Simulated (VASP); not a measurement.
# SnO2 (Fm-3m) in VASP: G0W0 quasiparticle levels with PBE

Aim: the G0W0 quasiparticle levels of SnO2 with PBE.

Program: VASP 6.6.1. These are calculated values, not measurements. Logs are shortened: lines on timing, memory, paths and dates and some standing lists are left out, and cuts for length are marked.

### 1 The cell of the first run

The structure is cubic, space group Fm-3m (No. 225). Conventional cell: a = 5.067 Å, b = 5.067 Å, c = 5.067 Å, α = 90.00°, β = 90.00°, γ = 90.00°. Sn (site symmetry m-3m) has 8 O at 2.19 Å within 2.9 Å. O (site symmetry -43m) has 4 Sn at 2.19 Å and 6 O at 2.53 Å within 2.9 Å.

### 2 G0W0 quasiparticle levels, PBE

POSCAR reads:

```
SnO2
1.0
    0.0000000000      2.5334669704      2.5334669704
    2.5334669704      0.0000000000      2.5334669704
    2.5334669704      2.5334669704      0.0000000000
Sn O
1 2
Direct
    0.0000000000      0.0000000000      0.0000000000
    0.2500000000      0.2500000000      0.2500000000
    0.7500000000      0.7500000000      0.7500000000
```

INCAR.step1 reads:

```
SYSTEM = SnO2
PREC     = Accurate       ! precision mode
ENCUT    = 500            ! plane-wave cutoff, eV
EDIFF    = 1E-8           ! SCF threshold, eV
ISMEAR   = 0              ! smearing method
SIGMA    = 0.01           ! smearing width, eV
LREAL    = .FALSE.        ! projectors in reciprocal space
LASPH    = .TRUE.         ! aspherical terms in the spheres
NELM     = 80             ! most SCF steps
ALGO     = Normal         ! electronic algorithm
LWAVE    = .TRUE.         ! write WAVECAR
LCHARG   = .FALSE.        ! write CHGCAR
GGA      = PE             ! functional
```

INCAR.step2 reads:

```
SYSTEM = SnO2
PREC     = Accurate       ! precision mode
ENCUT    = 500            ! plane-wave cutoff, eV
EDIFF    = 1E-8           ! SCF threshold, eV
ISMEAR   = 0              ! smearing method
SIGMA    = 0.01           ! smearing width, eV
LREAL    = .FALSE.        ! projectors in reciprocal space
LASPH    = .TRUE.         ! aspherical terms in the spheres
NELM     = 1              ! most SCF steps
ALGO     = Exact          ! electronic algorithm
LWAVE    = .TRUE.         ! write WAVECAR
LCHARG   = .FALSE.        ! write CHGCAR
GGA      = PE             ! functional
NBANDS   = 43             ! bands
LOPTICS  = .TRUE.         ! frequency-dependent dielectric function
ISTART   = 1
```

INCAR.step3 reads:

```
SYSTEM = SnO2
PREC     = Accurate       ! precision mode
ENCUT    = 500            ! plane-wave cutoff, eV
EDIFF    = 1E-8           ! SCF threshold, eV
ISMEAR   = 0              ! smearing method
SIGMA    = 0.01           ! smearing width, eV
LREAL    = .FALSE.        ! projectors in reciprocal space
LASPH    = .TRUE.         ! aspherical terms in the spheres
ALGO     = EVGW0          ! electronic algorithm
LWAVE    = .FALSE.        ! write WAVECAR
LCHARG   = .FALSE.        ! write CHGCAR
GGA      = PE             ! functional
NELMGW   = 1            
NBANDS   = 43             ! bands
ENCUTGW  = 60             ! cutoff of the response function
NOMEGA   = 48             ! frequency points
PRECFOCK = Fast         
ISTART   = 1            
NBANDSGW = 21
```

KPOINTS reads:

```
regular mesh
0
G
  4 4 4
  0 0 0
```

Potentials or basis: VASP PAW PBE potentials, release 64 (Sn_d_GW, O_GW).

Run with:

```console
$ cat potpaw_PBE.64/Sn_d_GW/POTCAR potpaw_PBE.64/O_GW/POTCAR > POTCAR
$ cp INCAR.step1 INCAR
$ mpirun -np 1 vasp_std > vasp.out
$ cp INCAR.step2 INCAR
$ mpirun -np 1 vasp_std > vasp.out
$ cp INCAR.step3 INCAR
$ mpirun -np 1 vasp_std > vasp.out
```

OUTCAR:

```text
SYSTEM = SnO2
   PREC = Accurate
   ENCUT = 500
   EDIFF = 1E-8
   ISMEAR = 0
   LREAL = .FALSE.
   LASPH = .TRUE.
   GGA = PE
   NELMGW = 1
   ENCUTGW = 60
   PRECFOCK = Fast
   ISTART = 1

 ion  position               nearest neighbor table
   1  0.000  0.000  0.000-   3 2.19   3 2.19   3 2.19   2 2.19   3 2.19   2 2.19   2 2.19   2 2.19

   2  0.250  0.250  0.250-   1 2.19   1 2.19   1 2.19   1 2.19
   3  0.750  0.750  0.750-   1 2.19   1 2.19   1 2.19   1 2.19

  LATTYP: Found a face centered cubic cell.
 ALAT       =     5.0669339408

  Lattice vectors:

 A1 = (   0.0000000000,   2.5334669704,   2.5334669704)
 A2 = (   2.5334669704,   0.0000000000,   2.5334669704)
 A3 = (   2.5334669704,   2.5334669704,   0.0000000000)

Analysis of symmetry for initial positions (statically):
=====================================================================
 Subroutine PRICEL returns:
 Original cell was already a primitive cell.

 Routine SETGRP: Setting up the symmetry group for a
 face centered cubic supercell.

 Subroutine GETGRP returns: Found 48 space group operations
 (whereof 48 operations were pure point group operations)
 out of a pool of 48 trial point group operations.

The static configuration has the point symmetry O_h .

Analysis of symmetry for dynamics (positions and initial velocities):
=====================================================================
 Subroutine PRICEL returns:
 Original cell was already a primitive cell.

 Routine SETGRP: Setting up the symmetry group for a
 face centered cubic supercell.

 Subroutine GETGRP returns: Found 48 space group operations
 (whereof 48 operations were pure point group operations)
 out of a pool of 48 trial point group operations.

The dynamic configuration has the point symmetry O_h .

 Subroutine INISYM returns: Found 48 space group operations
 (whereof 48 operations are pure point group operations),
 and found     1 'primitive' translations

----------------------------------------------------------------------------------------

                                     Primitive cell

  volume of cell :      32.5219

  direct lattice vectors                    reciprocal lattice vectors
     0.000000000  2.533466970  2.533466970    -0.197358010  0.197358010  0.197358010
     2.533466970  0.000000000  2.533466970     0.197358010 -0.197358010  0.197358010
     2.533466970  2.533466970  0.000000000     0.197358010  0.197358010 -0.197358010

  length of vectors
     3.582863349  3.582863349  3.582863349     0.341834101  0.341834101  0.341834101

  position of ions in fractional coordinates (direct lattice)
     0.000000000  0.000000000  0.000000000
     0.250000000  0.250000000  0.250000000
     0.750000000  0.750000000  0.750000000

  ion indices of the primitive-cell ions
   primitive index   ion index
                 1           1
                 2           2
                 3           3

----------------------------------------------------------------------------------------

 KPOINTS: regular mesh

Automatic generation of k-mesh.
 Grid dimensions read from file:
 generate k-points for:    4    4    4

 Generating k-lattice:

  Cartesian coordinates                     Fractional coordinates (reciprocal lattice)
    -0.049339503  0.049339503  0.049339503     0.250000000  0.000000000  0.000000000
     0.049339503 -0.049339503  0.049339503     0.000000000  0.250000000  0.000000000
     0.049339503  0.049339503 -0.049339503     0.000000000  0.000000000  0.250000000

  Length of vectors
     0.085458525  0.085458525  0.085458525

  Shift w.r.t. Gamma in fractional coordinates (k-lattice)
     0.000000000  0.000000000  0.000000000

 Subroutine IBZKPT returns following result:
 ===========================================

 Found      8 irreducible k-points:

 Following reciprocal coordinates:
            Coordinates               Weight
  0.000000  0.000000  0.000000      1.000000
  0.250000  0.000000  0.000000      8.000000
  0.500000  0.000000  0.000000      4.000000
  0.250000  0.250000  0.000000      6.000000
  0.500000  0.250000  0.000000     24.000000
 -0.250000  0.250000  0.000000     12.000000
  0.500000  0.500000  0.000000      3.000000
 -0.250000  0.500000  0.250000      6.000000
   k-points           NKPTS =      8   k-points in BZ     NKDIM =     64   number of bands    NBANDS=     43
   number of dos      NEDOS =    301   number of ions     NIONS =      3
   total plane-waves  NPLWV =  21952
   dimension x,y,z NGX =    28 NGY =   28 NGZ =   28
   dimension x,y,z NGXF=    56 NGYF=   56 NGZF=   56
   ions per type =               1   2
   NGX,Y,Z   is equivalent  to a cutoff of  12.99, 12.99, 12.99 a.u.
   NGXF,Y,Z  is equivalent  to a cutoff of  25.98, 25.98, 25.98 a.u.
 SYSTEM =  SnO2
   PREC   = accura    normal or accurate (medium, high low for compatibility)
   ISTART =      1    job   : 0-new  1-cont  2-samecut
   ICHARG =      0    charge: 1-file 2-atom 10-const
   ISPIN  =      1    spin polarized calculation?
   LNONCOLLINEAR =      F non collinear calculations
   LSORBIT =      F    spin-orbit coupling
   LASPH  =      T    aspherical Exc in radial PAW
   ENCUT  =  500.0 eV  36.75 Ry    6.06 a.u.   6.53  6.53  6.53*2*pi/ulx,y,z
   NELM   =     60;   NELMIN=  2; NELMDL=  0     # of ELM steps
   EDIFF  = 0.1E-07   stopping-criterion for ELM
   LREAL  =      F    real-space projection
   EDIFFG = 0.1E-06   stopping-criterion for IOM
   NSW    =      0    number of steps for IOM
   IBRION =     -1    ionic relax: 0-MD 1-quasi-New 2-CG
   NFREE  =      0    steps in history (QN), initial steepest desc. (CG)
   ISIF   =      0    stress and relaxation
   ISYM   =      3    0-nonsym 1-usesym 2-fastsym
   POTIM  = 0.5000    time-step for ionic-motion
   TEBEG  =    0.0;   TEEND  =   0.0 temperature during run
   PSTRESS=    0.0 pullay stress
   NELECT =      26.0000    total number of electrons
   NUPDOWN=      -1.0000    fix difference up-down
   EMIN   =  10.00;   EMAX   =-10.00  energy-range for DOS
   EFERMI =   0.00;   METHOD = LEGACY
   ISMEAR =     0;   SIGMA  =   0.01  broadening in eV -4-tet -1-fermi 0-gaus
   EFERMI_NEDOS =   21; number of points for ismear=-14 and -15
   IALGO  =     38    algorithm
   IMIX   =      4    mixing-type and parameters
     AMIX     =   0.40;   BMIX     =  1.00
     AMIX_MAG =   1.60;   BMIX_MAG =  1.00
  volume/ion in A,a.u.               =      10.84        73.16
  Fermi-wavevector in a.u.,A,eV,Ry     =   1.519407  2.871262 31.410365  2.308597
  Thomas-Fermi vector in A             =   2.628397
   LORBIT       =      0    0 simple, 1 ext, 2 COOP (PROOUT), +10 PAW based schemes
   GGA     = PE    functional components
   LHFCALC =     T    Hartree Fock is set to
   PRECFOCK=fast      Normal, Fast or Accurate (Low or Medium for compatibility)
   ENCUT4O =  -1.0   cutoff for four orbital integrals eV
   NKREDX  =     1    reduce k-point grid by
   NKREDY  =     1    reduce k-point grid by
   NKREDZ  =     1    reduce k-point grid by
   AEXX    =    1.0000 exact exchange contribution
   HFSCREEN=    0.0000 screening length (either q_TF or 0.3 A-1)
   HFSCREENC=   0.0000 screening length for correlation (either q_TF or 0.3 A-1)
   ENCUTFOCK=  -1.0 apply spherical cutoff to Coloumb kernel
   IVDW    =     0    specifies the selected vdW correction
   LEPSILON=     F    determine dielectric tensor
   LRPA    =     F    only Hartree local field effects (RPA)
   LRPAFORCE           =     F    calculate RPA forces
   ENCUTGW             =  60.0    cutoff for response function in eV
   ENCUTGWSOFT         =  48.0    soft cutoff for Coulomb kernel in GW response function in eV
   ENCUTLF             =  -1.0    cutoff for local field effects
   NELMGW              =     1    number of iterations in solving QP/BSE equation
   NELMHF              =     1    number of iterations in the inner HF iteration
   NKREDLFX            =     1    NKREDLFY  =   1   NKREDLFZ  =   1
 non-spin polarized calculation
 Gauss-broadening in eV      SIGMA  =   0.01
  energy-cutoff  :      500.00
  volume of cell :       32.52
 maximum number of plane-waves:       869
 NGX is ok and might be reduce to    28
  NGX = 16; NGY = 16; NGZ = 16
   NGX = 13   NGY = 13   NGZ = 13
 maximum number of plane-waves:        40
 NGX is ok and might be reduce to    10

 QP shifts <psi_nk| G(iteration)W_0 |psi_nk>: iteration 1
 for sc-GW calculations column KS-energies equals QP-energies in previous step
 and V_xc(KS)=  KS-energies - (<T + V_ion + V_H > + <T+V_H+V_ion>^1  + <V_x>^1)

 k-point   1 :       0.0000    0.0000    0.0000
  band No.  KS-energies  QP-energies   sigma(KS)   V_xc(KS)     V^pw_x(r,r')   Z            occupation Imag(sigma)

      1     -14.5372     -17.4275     -21.2476     -17.4345     -27.2831       0.7580       2.0000       0.8764
      2     -14.5372     -17.4275     -21.2476     -17.4345     -27.2831       0.7580       2.0000       0.8764
      3     -14.5372     -17.4275     -21.2476     -17.4345     -27.2831       0.7580       2.0000       0.8764
      4     -14.3827     -17.2100     -21.1802     -17.4573     -27.0375       0.7594       2.0000       0.7363
      5     -14.3827     -17.2100     -21.1802     -17.4573     -27.0375       0.7594       2.0000       0.7363
      6     -13.6658     -15.1575     -19.7887     -17.6400     -29.3969       0.6942       2.0000       1.9326
[... 13 lines left out ...]
     20      21.3756      22.6342      -9.5635     -11.0892      -4.9775       0.8250       0.0000      -0.3579
     21      28.3433      30.3617     -10.1865     -12.6187      -4.6571       0.8298       0.0000      -0.9782

 k-point   2 :       0.2500    0.0000    0.0000
  band No.  KS-energies  QP-energies   sigma(KS)   V_xc(KS)     V^pw_x(r,r')   Z            occupation Imag(sigma)

      1     -14.7848     -17.5087     -21.1181     -17.4833     -27.6352       0.7494       2.0000       0.9867
      2     -14.5013     -17.3903     -21.2591     -17.4508     -27.2704       0.7586       2.0000       0.8550
      3     -14.5013     -17.3903     -21.2591     -17.4508     -27.2704       0.7586       2.0000       0.8550
      4     -14.3767     -17.2215     -21.2003     -17.4655     -27.0640       0.7617       2.0000       0.7410
      5     -14.3767     -17.2215     -21.2003     -17.4655     -27.0640       0.7617       2.0000       0.7410
      6     -12.9733     -14.5508     -20.3017     -18.0255     -29.5994       0.6931       2.0000       1.7577
[... 13 lines left out ...]
     20      22.3367      23.5026      -8.9774     -10.3994      -3.7215       0.8199       0.0000      -0.6713
     21      26.3707      27.9297      -9.2896     -11.1411      -4.0987       0.8420       0.0000      -0.8096

 k-point   3 :       0.5000    0.0000    0.0000
  band No.  KS-energies  QP-energies   sigma(KS)   V_xc(KS)     V^pw_x(r,r')   Z            occupation Imag(sigma)

      1     -15.0357     -17.6301     -21.0106     -17.5090     -27.8990       0.7409       2.0000       1.0794
      2     -14.4897     -17.3580     -21.2208     -17.4367     -27.2038       0.7580       2.0000       0.8376
      3     -14.4897     -17.3580     -21.2208     -17.4367     -27.2038       0.7580       2.0000       0.8376
      4     -14.3454     -17.2217     -21.2693     -17.5056     -27.1450       0.7642       2.0000       0.7387
      5     -14.3454     -17.2217     -21.2693     -17.5056     -27.1450       0.7642       2.0000       0.7387
      6     -11.5112     -13.1632     -21.5532     -19.1952     -30.7499       0.7006       2.0000       1.5753
[... 13 lines left out ...]
     20      21.7555      23.1634      -9.7470     -11.4516      -4.6592       0.8259       0.0000      -0.5966
     21      25.5023      27.0026     -10.1791     -11.9845      -5.0249       0.8310       0.0000      -0.7282
[... 79 lines left out ...]
      1     -15.1269     -17.7192     -21.0234     -17.5091     -27.8837       0.7376       2.0000       1.0716
      2     -14.4604     -17.2724     -21.0880     -17.3709     -26.9745       0.7565       2.0000       0.7788
      3     -14.3646     -17.2857     -21.3777     -17.5487     -27.3385       0.7629       2.0000       0.7936
      4     -14.3646     -17.2857     -21.3777     -17.5487     -27.3385       0.7629       2.0000       0.7936
      5     -14.3362     -17.2084     -21.2348     -17.4939     -27.0778       0.7678       2.0000       0.7127
      6     -11.8811     -13.5010     -21.4098     -19.0753     -30.7186       0.6939       2.0000       1.6113
[... 13 lines left out ...]
     20      23.8559      25.4191     -10.7881     -12.6765      -5.9755       0.8278       0.0000      -0.4983
     21      25.3998      26.9312      -8.8944     -10.7307      -4.0768       0.8340       0.0000      -0.5541

 k-point   8 :      -0.2500    0.5000    0.2500
  band No.  KS-energies  QP-energies   sigma(KS)   V_xc(KS)     V^pw_x(r,r')   Z            occupation Imag(sigma)

      1     -14.8283     -17.5136     -21.1398     -17.5409     -27.7536       0.7461       2.0000       0.9929
      2     -14.8283     -17.5136     -21.1398     -17.5409     -27.7536       0.7461       2.0000       0.9929
      3     -14.4286     -17.2474     -21.1260     -17.4029     -27.0018       0.7571       2.0000       0.7615
      4     -14.3650     -17.2508     -21.2908     -17.5077     -27.1972       0.7628       2.0000       0.7630
      5     -14.3650     -17.2508     -21.2908     -17.5077     -27.1972       0.7628       2.0000       0.7630
      6     -10.7248     -12.5626     -22.0884     -19.5389     -30.6443       0.7208       2.0000       1.3629
[... 13 lines left out ...]
     20      24.7172      26.5056     -10.4774     -12.6609      -5.6145       0.8190       0.0000      -0.5010
     21      24.7172      26.5056     -10.4774     -12.6609      -5.6145       0.8190       0.0000      -0.5010
```

Run time: 2 min. Hardware: 1 thread of Intel Xeon Platinum 8488C (Sapphire Rapids), shared host; peak memory 0.28 GiB.

Results:

| Property | Result |
| --- | --- |
| Band gap on the k mesh, mean-field level | 0.27 eV, indirect (least direct gap 1.67 eV) |
| Quasiparticle gap | 1.18 eV |
| Least direct quasiparticle gap | 2.73 eV |

Caveat: the k points lie up to 0.54 Å⁻¹ apart; screening cutoff and mesh are small and nothing is extrapolated, so the quasiparticle values aren't converged; spin-orbit coupling is left out, which moves the levels of the heavy elements.

A second look at the settings:

The output of the VASP run above holds a warning:

```
Automatic setting of frequency mesh for GW failed. Frequency mesh
properly not suitable for determining QP energies. Consider
increasing number of kpoints.
```

The frequency grid, with NOMEGA = 48 and OMEGAMAX left to VASP, is too coarse for a Kohn–Sham gap of 0.27 eV. The warning speaks of k-points, but it appears when OMEGAMAX/NOMEGA is more than about half the Kohn–Sham gap, and a denser frequency grid ends it on the same k mesh.

So the calculation was run again with these lines in the INCAR, and nothing else changed:

```
NOMEGA = 240
OMEGAMAX = 30
```

The warning no longer appears. A third run, with NOMEGA = 368, tests whether that is enough.

|  | first run | second run | third run |
| --- | --- | --- | --- |
| quasiparticle gap (eV) | 1.18 | 0.93 | 0.97 |
| least direct quasiparticle gap (eV) | 2.73 | 2.47 | 2.49 |

The coarse grid made the gap 0.25 eV wider than the second run's. Refining further moves it by only 0.04 eV, so about 0.97 eV is the value to keep from these settings. The k mesh, the bands and the response cutoff are unchanged, so this says nothing about their convergence.

All runs used VASP 6.6.1, the later ones in a build with local bug fixes that don't change this comparison. The second took 85 s on one core of an Intel Xeon 6975P-C, on a shared host.
